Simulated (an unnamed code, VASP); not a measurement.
# CaI2 in two plane-wave programs, part 3 of 3

Aim: how closely do two programs agree when they are given the same cell, functional and k mesh? The cell is taken from a series of runs on this material, whose earlier steps may have relaxed, scaled, displaced or heated it; both programs get it as it stands.

VASP 6.6.1 and the unnamed code.

So far: Set-up; VASP: zone-centre phonons, LDA.

## 3. The unnamed code: zone-centre phonons, LDA

Level of this step: the unnamed code beside VASP: Kohn-Sham DFT, plane waves, LDA (unnamed code).

The unnamed code runs on its default PAW (the set named soft_2) files.

The same cell, functional (in two slightly different forms) and mesh now go to the unnamed code, which takes its cutoff from its data sets.

Contents of input.yaml:

```yaml
crystal:
  lattice:
    - [4.3461205898, 0.0, 0.0]
    - [-2.1730602949, 3.7638508387, 0.0]
    - [0.0, 0.0, 30.4]
  atoms:
    - { symbol: Ca, position: [0.0, 0.0, 0.3289473684] }
    - { symbol: I, position: [0.3333333333, 0.6666666667, 0.3866146055] }
    - { symbol: I, position: [0.6666666667, 0.3333333333, 0.2712801314] }
  periodic: [true, true, false]
kpoints:
  mp_grid: { grid: [6, 6, 1] }
hamiltonian:
  xc: lda
scf:
  occupations: { method: fixed }
output:
  eigenvalues: true
phonons:
  method: dfpt
  dielectric: true
```

On the command line:

```bash
$ dft run input.yaml --threads 2 --pin off --max-ram 5120MiB --backend cpu --events-out ev --progress --plain --runs-dir out
```

Numbers of over 12 decimals in the logs are rounded to 6 here.

Output:

```text
Warning: phonons.dielectric: true without phonons.rigid_motions: the static dielectric tensor ε⁰ will be withheld (ε∞, Z* and the rows of modes are given); for a crystal or a slab, whose only rigid motions are the translations, set phonons.rigid_motions: translations
Warning: crystal.symmetry: narrowed to the stabiliser of the run's FFT grids — unitary ops 12 → 6. A phonons.method: dfpt run fills in the rows of the dynamical matrix that it does not solve by its symmetry operations, which is exact only for operations that map its FFT grids onto themselves: filled in by any other, the frequencies could depend on the order in which like atoms are typed, or, by more than the grids' own error, on where the crystal sits among the grids' points. Excluded: 6 operations. The run can therefore solve more perturbations, solve them on more k-points, or both, and cost more. [rest of the remark cut]
Engine: dft, x86_64-unknown-linux-gnu
Pseudopotentials: kind: paw
Pseudopotential: Ca, paw, valence charge 10, recommended cutoff 420 eV (normal), Ca.paw
Pseudopotential: I, paw, valence charge 17, recommended cutoff 420 eV (normal), I.paw
Functional definition: SPW92
  exchange = slater_x
  correlation = pw_c
Crystal: 3 atoms, lattice volume = 497.288 Å³
Basis set: ecut = 420 eV, 9779 PW (Γ), exchange–correlation on 60×60×432 points (8 copies of the dense FFT grid, shifted against one another)
Bands: 27, of which v1, the nominal top of the filled ones, is band 22 counted from 1 (21 counted from 0)
Symmetry: 12 space group operations
k-points: 13 of 36 (irreducible under 2 space group operations, time reversal used)
Non-local potential: Ca, projectors of the file, l = 0: 3, l = 1: 2, l = 2: 2
Non-local potential: I, projectors of the file, l = 0: 2, l = 1: 2, l = 2: 2, l = 3: 2
PAW form: soft (Blöchl's): semilocal exchange-correlation on the pseudo side does not see the compensation charge
PAW frozen core: Ca, regenerated for the run's functional, and the local potential with it (the file was generated under x = pbe(κ = 0.804, μ = 0.219515), c = pbe(β = 0.066725))
PAW frozen core: I, regenerated for the run's functional, and the local potential with it (the file was generated under x = pbe(κ = 0.804, μ = 0.219515), c = pbe(β = 0.066725))
PAW one-centre angular grid: Ca, 110 points (default); XC on 64 Gauss nodes
PAW one-centre angular grid: I, 590 points (default); XC on 64 Gauss nodes
Initial density: superposition of atomic densities (neutral atoms: chi_scale 0, normalization atom), corrected by the library's trained network
Initial wavefunctions: pseudopotential atomic-orbital guess
Functional: x = slater, c = lda
SCF iter   1: F=—  HF=-16489.149580 eV  |F-HF|=—  |Δ(HF+E_count)|=         —  Δρ=2.06e-3  dr2=1.10e-2  ethr=1.77e-3  ⟨swp⟩=11.8  Hψ=2443  notcnv=0  defer=33
preconditioner: auto → Resta (q_TF=auto, 1.821 Å⁻¹)  ε∞=1.5  [insulator: Δε(μ)=3.523 eV  Ē_g=9.311 eV  n_scr=58 (ndim 8)  ℏωp=6.7 eV  f_vac=0.758  ε∞_Penn≈1.5  vacuum switching on, ρ_ref=6.3e-3 e/Å³]
SCF iter   2: F=—  HF=-16489.148067 eV  |F-HF|=—  |Δ(HF+E_count)|=   1.51e-3  Δρ=1.05e-3  dr2=2.39e-3  ethr=2.51e-5  ⟨swp⟩=5.8  Hψ=797  notcnv=0  defer=39
SCF iter   3: F=—  HF=-16489.148431 eV  |F-HF|=—  |Δ(HF+E_count)|=   3.64e-4  Δρ=2.00e-4  dr2=4.32e-4  ethr=5.44e-6  ⟨swp⟩=4.5  Hψ=628  notcnv=0  defer=38
SCF iter   4: F=—  HF=-16489.148358 eV  |F-HF|=—  |Δ(HF+E_count)|=   7.36e-5  Δρ=5.78e-5  dr2=4.28e-5  ethr=9.82e-7  ⟨swp⟩=4.0  Hψ=807  notcnv=0  defer=38
SCF iter   5: F=—  HF=-16489.148348 eV  |F-HF|=—  |Δ(HF+E_count)|=   9.78e-6  Δρ=1.67e-5  dr2=4.04e-6  ethr=9.72e-8  ⟨swp⟩=4.0  Hψ=758  notcnv=0  defer=38
SCF iter   6: F=—  HF=-16489.148485 eV  |F-HF|=—  |Δ(HF+E_count)|=   1.37e-4  Δρ=5.44e-6  dr2=3.75e-7  ethr=9.19e-9  ⟨swp⟩=3.5  Hψ=510  notcnv=0  defer=38
SCF iter   7: F=—  HF=-16489.148485 eV  |F-HF|=—  |Δ(HF+E_count)|=   2.90e-8  Δρ=1.04e-6  dr2=4.92e-9  ethr=8.51e-10  ⟨swp⟩=4.0  Hψ=729  notcnv=0  defer=38
SCF iter   8: F=—  HF=-16489.148485 eV  |F-HF|=—  |Δ(HF+E_count)|=   2.64e-8  Δρ=2.91e-7  dr2=7.62e-10  ethr=1.12e-11  ⟨swp⟩=3.8  Hψ=780  notcnv=0  defer=38
SCF iter   9: F=-16489.148485 eV  HF=-16489.148485 eV  |F-HF|=9.46e-11  |Δ(HF+E_count)|=   2.55e-9  Δρ=3.08e-8  dr2=6.34e-12  ethr=1.00e-12  ⟨swp⟩=29.8  Hψ=4403  notcnv=0
SCF 1 converged in 9 iterations: F = -16489.148485 eV  dr2 = 6.34e-12
  greatest PAW one-centre occupation: 1.000 electrons in one spin orbital (limit 2), on the I atom at site 2 (counted from 0), in its partial waves of l = 2
DFPT response loops at Γ: preconditioner auto → none (the input reference at scf.mixing.eps_inf says where Resta's filter doesn't serve); β = 0.50; Broyden in place of MSR1
── the response to a field inside a basis, on 6×6×1 k-points: an SCF that follows is theirs, and a resumed run solves both again ──
Bands: 23, of which v1, the nominal top of the filled ones, is band 22 counted from 1 (21 counted from 0)
k-points: 12 of 36 (irreducible under 2 space group operations, time reversal used)
Initial density: handed on by an earlier stage of this run
Initial wavefunctions: pseudopotential atomic-orbital guess (no wavefunctions were taken with the density)
Eigensolver: Dense (12 Hₖ)
SCF iter   1: F=—  HF=-16489.142607 eV  |F-HF|=—  |Δ(HF+E_count)|=         —  Δρ=3.23e-5  dr2=1.57e-6  ethr=1.00e-1
preconditioner: auto → Resta (q_TF=auto, 1.821 Å⁻¹)  ε∞=1.7  [insulator: Δε(μ)=3.645 eV  Ē_g=7.787 eV  n_scr=58 (ndim 8)  ℏωp=6.7 eV  f_vac=0.757  ε∞_Penn≈1.7  vacuum switching on, ρ_ref=4.4e-3 e/Å³]
SCF iter   2: F=—  HF=-16489.142608 eV  |F-HF|=—  |Δ(HF+E_count)|=   1.15e-6  Δρ=1.62e-5  dr2=3.73e-7  ethr=3.56e-9
SCF iter   3: F=-16489.142609 eV  HF=-16489.142609 eV  |F-HF|=6.29e-8  |Δ(HF+E_count)|=   4.93e-7  Δρ=2.39e-6  dr2=8.53e-8  ethr=8.47e-10
SCF 1 converged in 3 iterations: F = -16489.142609 eV  dr2 = 8.53e-8
  greatest PAW one-centre occupation: 1.000 electrons in one spin orbital (limit 2), on the I atom at site 1 (counted from 0), in its partial waves of l = 2
DFPT response loops at Γ: mixed as the last ones told, above
SCF converged after 9 iterations
Free energy (F): -16489.148485 eV
Harris-Foulkes:  -16489.148485 eV  (|F-HF|=9.46e-11)
Internal energy: -16489.148485 eV  (E = F + TS)
E sigma→0 (E₀):  -16489.148485 eV
Fermi energy:    -6.735801 eV
--- Per-component energies (eV) ---
  E_band       = -1420.968612
  E_kinetic    = 658.320450
  E_local      = -66167.931625  (includes V_loc(G=0)·N_el)
  E_nonlocal   = -103.547795
  E_hartree    = 32763.838030
  E_xc         = -390.544276
  E_vxc        = -428.304722  (∫ρ·V_xc dr)
  E_paw        = -10137.229439  (= ΣΔE_a)
  E_vpaw       = -907.181070  (= ΣTr[D̂ρ^β])
  E_aug_tail   = 0.000100  (compensation charges beyond the density's cutoff)
  E_ewald      = 26886.100474
  E_core_change = 1.845596  (= ΣΔE_core)
  E_smearing   = -0.000000  (= −TS)
  E_closure    = -0.000000  (closes the sum)
  Σ components = -16489.148485   (vs F -16489.148485, Δ=0.00e0)
--- Band table (eV; the first three rows and the last of 13) ---
  k-point 0: bands = [... 18 lower, -7.4782, -7.2937, -6.7358, -6.7358, -2.3264, -2.2470, -2.2470, -1.8818, ... 1 higher]
  k-point 1: bands = [... 18 lower, -7.5085, -7.4662, -7.1039, -6.9391, -2.5679, -1.9365, -1.9250, -1.5079, ... 1 higher]
  k-point 2: bands = [... 18 lower, -8.0430, -7.5608, -7.3102, -7.2945, -3.0161, -1.5360, -1.3868, -1.0017, ... 1 higher]
  k-point 12: bands = [... 18 lower, -8.0054, -7.8022, -7.7122, -7.4865, -2.6447, -1.7023, -1.2271, -0.8783, ... 1 higher]
--- Phonons (Γ-DFPT): 6 representative perturbations + reference, on 13 of 36 k-points (Σ response iterations 27) ---
  ASR residual: 1.144e-4 → 0.000e0 eV/Å²; symmetrization residual: 5.327e-5 eV/Å²
  The last average, over the group as it would stand without the narrowing to the FFT grids, took up to 8.547e-6 eV/Å² of the zone centre's force constants
  ASR residual per site (eV/Å²): 1.14e-4 2.89e-5 3.45e-5
  Γ frequencies (cm⁻¹): 0.00 0.00 0.00 71.47 71.47 92.07 166.95 166.95 234.79
  ε∞ (high-frequency dielectric tensor):
        1.706926    -0.000000     0.000000
       -0.000000     1.706926    -0.000000
        0.000000    -0.000000     1.170254
  α∞ (the layer's polarisability for a field applied outside it; Å, Gaussian; ε∞ is over the cell's 30.400 Å):
        1.710164    -0.000000     0.000000
       -0.000000     1.710164    -0.000000
        0.000000    -0.000000     0.411871
  ε⁰ (static dielectric tensor): not given — the deck does not say what the cell's rigid motions are, and on a molecule in a box or a wire the rigid rotations would enter the sum over the modes at Γ. For a crystal or a slab, whose only rigid motions are the translations, set phonons.rigid_motions: translations.
  Born effective charges Z* (e; rows j = field, columns β = displacement):
    site 0:
         2.41874   -0.00000    0.00000
        -0.00000    2.41874   -0.00000
         0.00000   -0.00000    0.41203
    site 1:
        -1.20937   -0.00000   -0.00000
         0.00000   -1.20937    0.00000
        -0.00000    0.00000   -0.20602
    site 2:
        -1.20937    0.00000   -0.00000
         0.00000   -1.20937    0.00000
        -0.00000    0.00000   -0.20602
  Z* charge neutrality: 7.576e-3 e pre-enforcement
  solved inside a basis spanned on kpoints, on 6×6×1 k-points, its susceptibility summed on 10×10×1: ε∞ is read to err by 2.5e-3, Z* by 2.1e-2 e (field_mesh: kpoints solves on kpoints); Z* is corrected for what the basis lacks
  optical modes at Γ without the LO–TO term, one row a degenerate level:
      ω (cm⁻¹)  modes    IR ((D/Å)²/amu)
         71.47      2             0.0000
         92.07      1             0.0000
        166.95      2             7.7990
        234.79      1             0.1132
```

Run time: 2.2 min. Hardware: 2 threads of Intel Xeon 6975P-C (Granite Rapids), shared host; peak memory 1.5 GiB.

In the SCF lines HF is the Harris–Foulkes energy and dr2 the Hartree energy of the density residual, in eV; the loop may stop once dr2 is under the threshold and the program's other checks hold. Hψ counts applications of the Hamiltonian.

## 4. Comparison

Known differences besides the potentials themselves: the two LDA forms differ slightly; fixed occupations in the unnamed code, narrow Gaussian smearing in VASP; the unnamed code cuts the interaction across the vacuum, VASP repeats the sheet with a dipole correction (LDIPOL); VASP's response is taken on the typed mesh, the unnamed code refines its own for the field response alone; the data sets hold 44 valence electrons in the unnamed code (on its default PAW (the set named soft_2) files) and 24 in VASP; the cutoff is 420 eV in the unnamed code and 500 eV in VASP; VASP's log shows a relativistic correction to its local exchange, the unnamed code's none. Total energies have different zeros and are not compared.

Compared:

| quantity | unnamed code | VASP | difference |
| --- | --- | --- | --- |
| frequency 1 of the sorted lists (cm⁻¹) | 0.0 | -24.0 | +24.0 |

That frequency is where the two lists differ most. Here are all the zone-centre modes by rising frequency (cm⁻¹; imaginary ones negative). Three are rigid translations and should lie at zero:

| program | modes |
| --- | --- |
| unnamed code | 0.0, 0.0, 0.0, 71.5, 71.5, 92.1, 166.9, 166.9, 234.8 |
| VASP | -24.0, -0.1, -0.1, 72.2, 72.2, 92.3, 168.2, 168.2, 257.3 |

Not compared: the dielectric constant (it scales with the vacuum, whose height the programs need not share) and the zone-centre modes one by one (VASP has an acoustic mode far from zero). Where the cell holds vacuum, a pressure given here is an average over it and none of the material.

## 5. What the set-up changes

Further runs change the set-up of one program: the unnamed code's method, potentials or start, or VASP's data sets, cutoff or form of LDA. The table gives that difference for each run.

| run | frequency 1 of the sorted lists (cm⁻¹) |
| --- | --- |
| as above | 24 |
| VASP with the data sets Ca_pv and I_sv_GW and a cutoff of 600 eV | 558 |

## 6. Results

- difference in frequency 1 of the sorted lists (zone-centre phonons, LDA): 24 cm⁻¹

**Reading.** The difference in frequency 1 of the sorted lists is 24 cm⁻¹ (zone-centre phonons, LDA). The data sets hold unlike numbers of valence electrons (44 in the unnamed code and 24 in VASP), so part of the differences may come from the potentials. Zone-centre phonons, LDA, VASP with the data sets Ca_pv and I_sv_GW and a cutoff of 600 eV: the difference in frequency 1 of the sorted lists goes from 24 to 558 cm⁻¹. Such differences can come from data sets, numerical settings and the points named under the comparisons, not from the functional's error against experiment.

## Going back: the dipole correction in a response run

The main run discussed here is shown in an earlier part, not in this one.

The input of VASP's phonon run of CaI2 at LDA with ENCUT = 500 combines linear response (IBRION = 8) with the dipole correction (LDIPOL). VASP doesn't warn of that, but in this version the combination can spoil the modes that move atoms along the normal. The modes show it: a free slab can be moved in any direction at no cost, so three of them must be zero, yet only two lie within 10 cm⁻¹ of zero.

The rerun leaves the dipole correction out. Changes to INCAR:

```diff
-LDIPOL = .TRUE.
-IDIPOL = 3
-DIPOL = 0.5 0.5 0.329
-LVHAR = .TRUE.
```

The runs side by side:

| run | LDIPOL |
| --- | --- |
| first run | on |
| rerun | off |
| finite displacements | on |

The modes in cm⁻¹, with imaginary ones negative and each column sorted, so that a row need not be the same vibration throughout:

| no. | first run | rerun | finite displacements | unnamed code, unchanged |
| --- | --- | --- | --- | --- |
| 1 | -24.0 | -0.1 | 0.0 | 0.0 |
| 2 | -0.1 | -0.1 | 0.0 | 0.0 |
| 3 | -0.1 | 0.0 | 0.0 | 0.0 |
| 4 | 72.2 | 72.2 | 72.0 | 71.5 |
| 5 | 72.2 | 72.2 | 72.0 | 71.5 |
| 6 | 92.3 | 92.3 | 92.3 | 92.1 |
| 7 | 168.2 | 168.2 | 168.3 | 166.9 |
| 8 | 168.2 | 168.2 | 168.3 | 166.9 |
| 9 | 257.3 | 234.5 | 235.5 | 234.8 |

Finite displacements (IBRION = 6) are an independent check, and do work with the dipole correction. Row by row, the rerun and that check differ by at most 1.0 cm⁻¹. The first run was on 2 MPI ranks of AMD EPYC 9R45 (Zen 5), shared host. The new runs used another build of VASP 6.6.1, on 4 MPI ranks of AMD EPYC (Zen 5) in a virtual machine, shared host.

The same test was made on these other runs of the study (modes are numbered from the lowest):

| run | quantity | first | rerun |
| --- | --- | --- | --- |
| LDA phonon run, Ca_pv + I_sv_GW | mode 1 (cm⁻¹) | -557.7 | -1.2 |
|  | mode 9 (cm⁻¹) | 603.0 | 232.8 |

The run with the data sets Ca_pv and I_sv_GW had the dipole correction on too, so the difference in frequency given for it above doesn't measure what the data sets change. Leaving the correction out isn't enough on that run's build of VASP, whose linear response has a second fault on this input. The rerun's build doesn't show it. Row by row, its rerun and the unnamed code differ by at most 3.6 cm⁻¹.

Row by row, the first run and the rerun differ most at no. 1 (-24.0 against -0.1 cm⁻¹) and no. 9 (257.3 against 234.5 cm⁻¹). Row by row, the rerun and the unnamed code differ by at most 1.3 cm⁻¹. These values supersede the first ones. Other numbers and conclusions that rest on the first run may be off too.

[Lines on the potential files, build, host, timing and source positions are cut from VASP's logs without a mark.]

[Logs are printed without paths, hosts, clocks, repeated set-up lines and the standing remarks that a program may print on its own settings, such as how far it seeks lower states.]

[Hosts, paths, dates, database ids (printed as entryN), source tags and the programs' standing remarks are cut or masked in the printed files.]

[VASP runs that did not converge can be left out without a line of their own.]
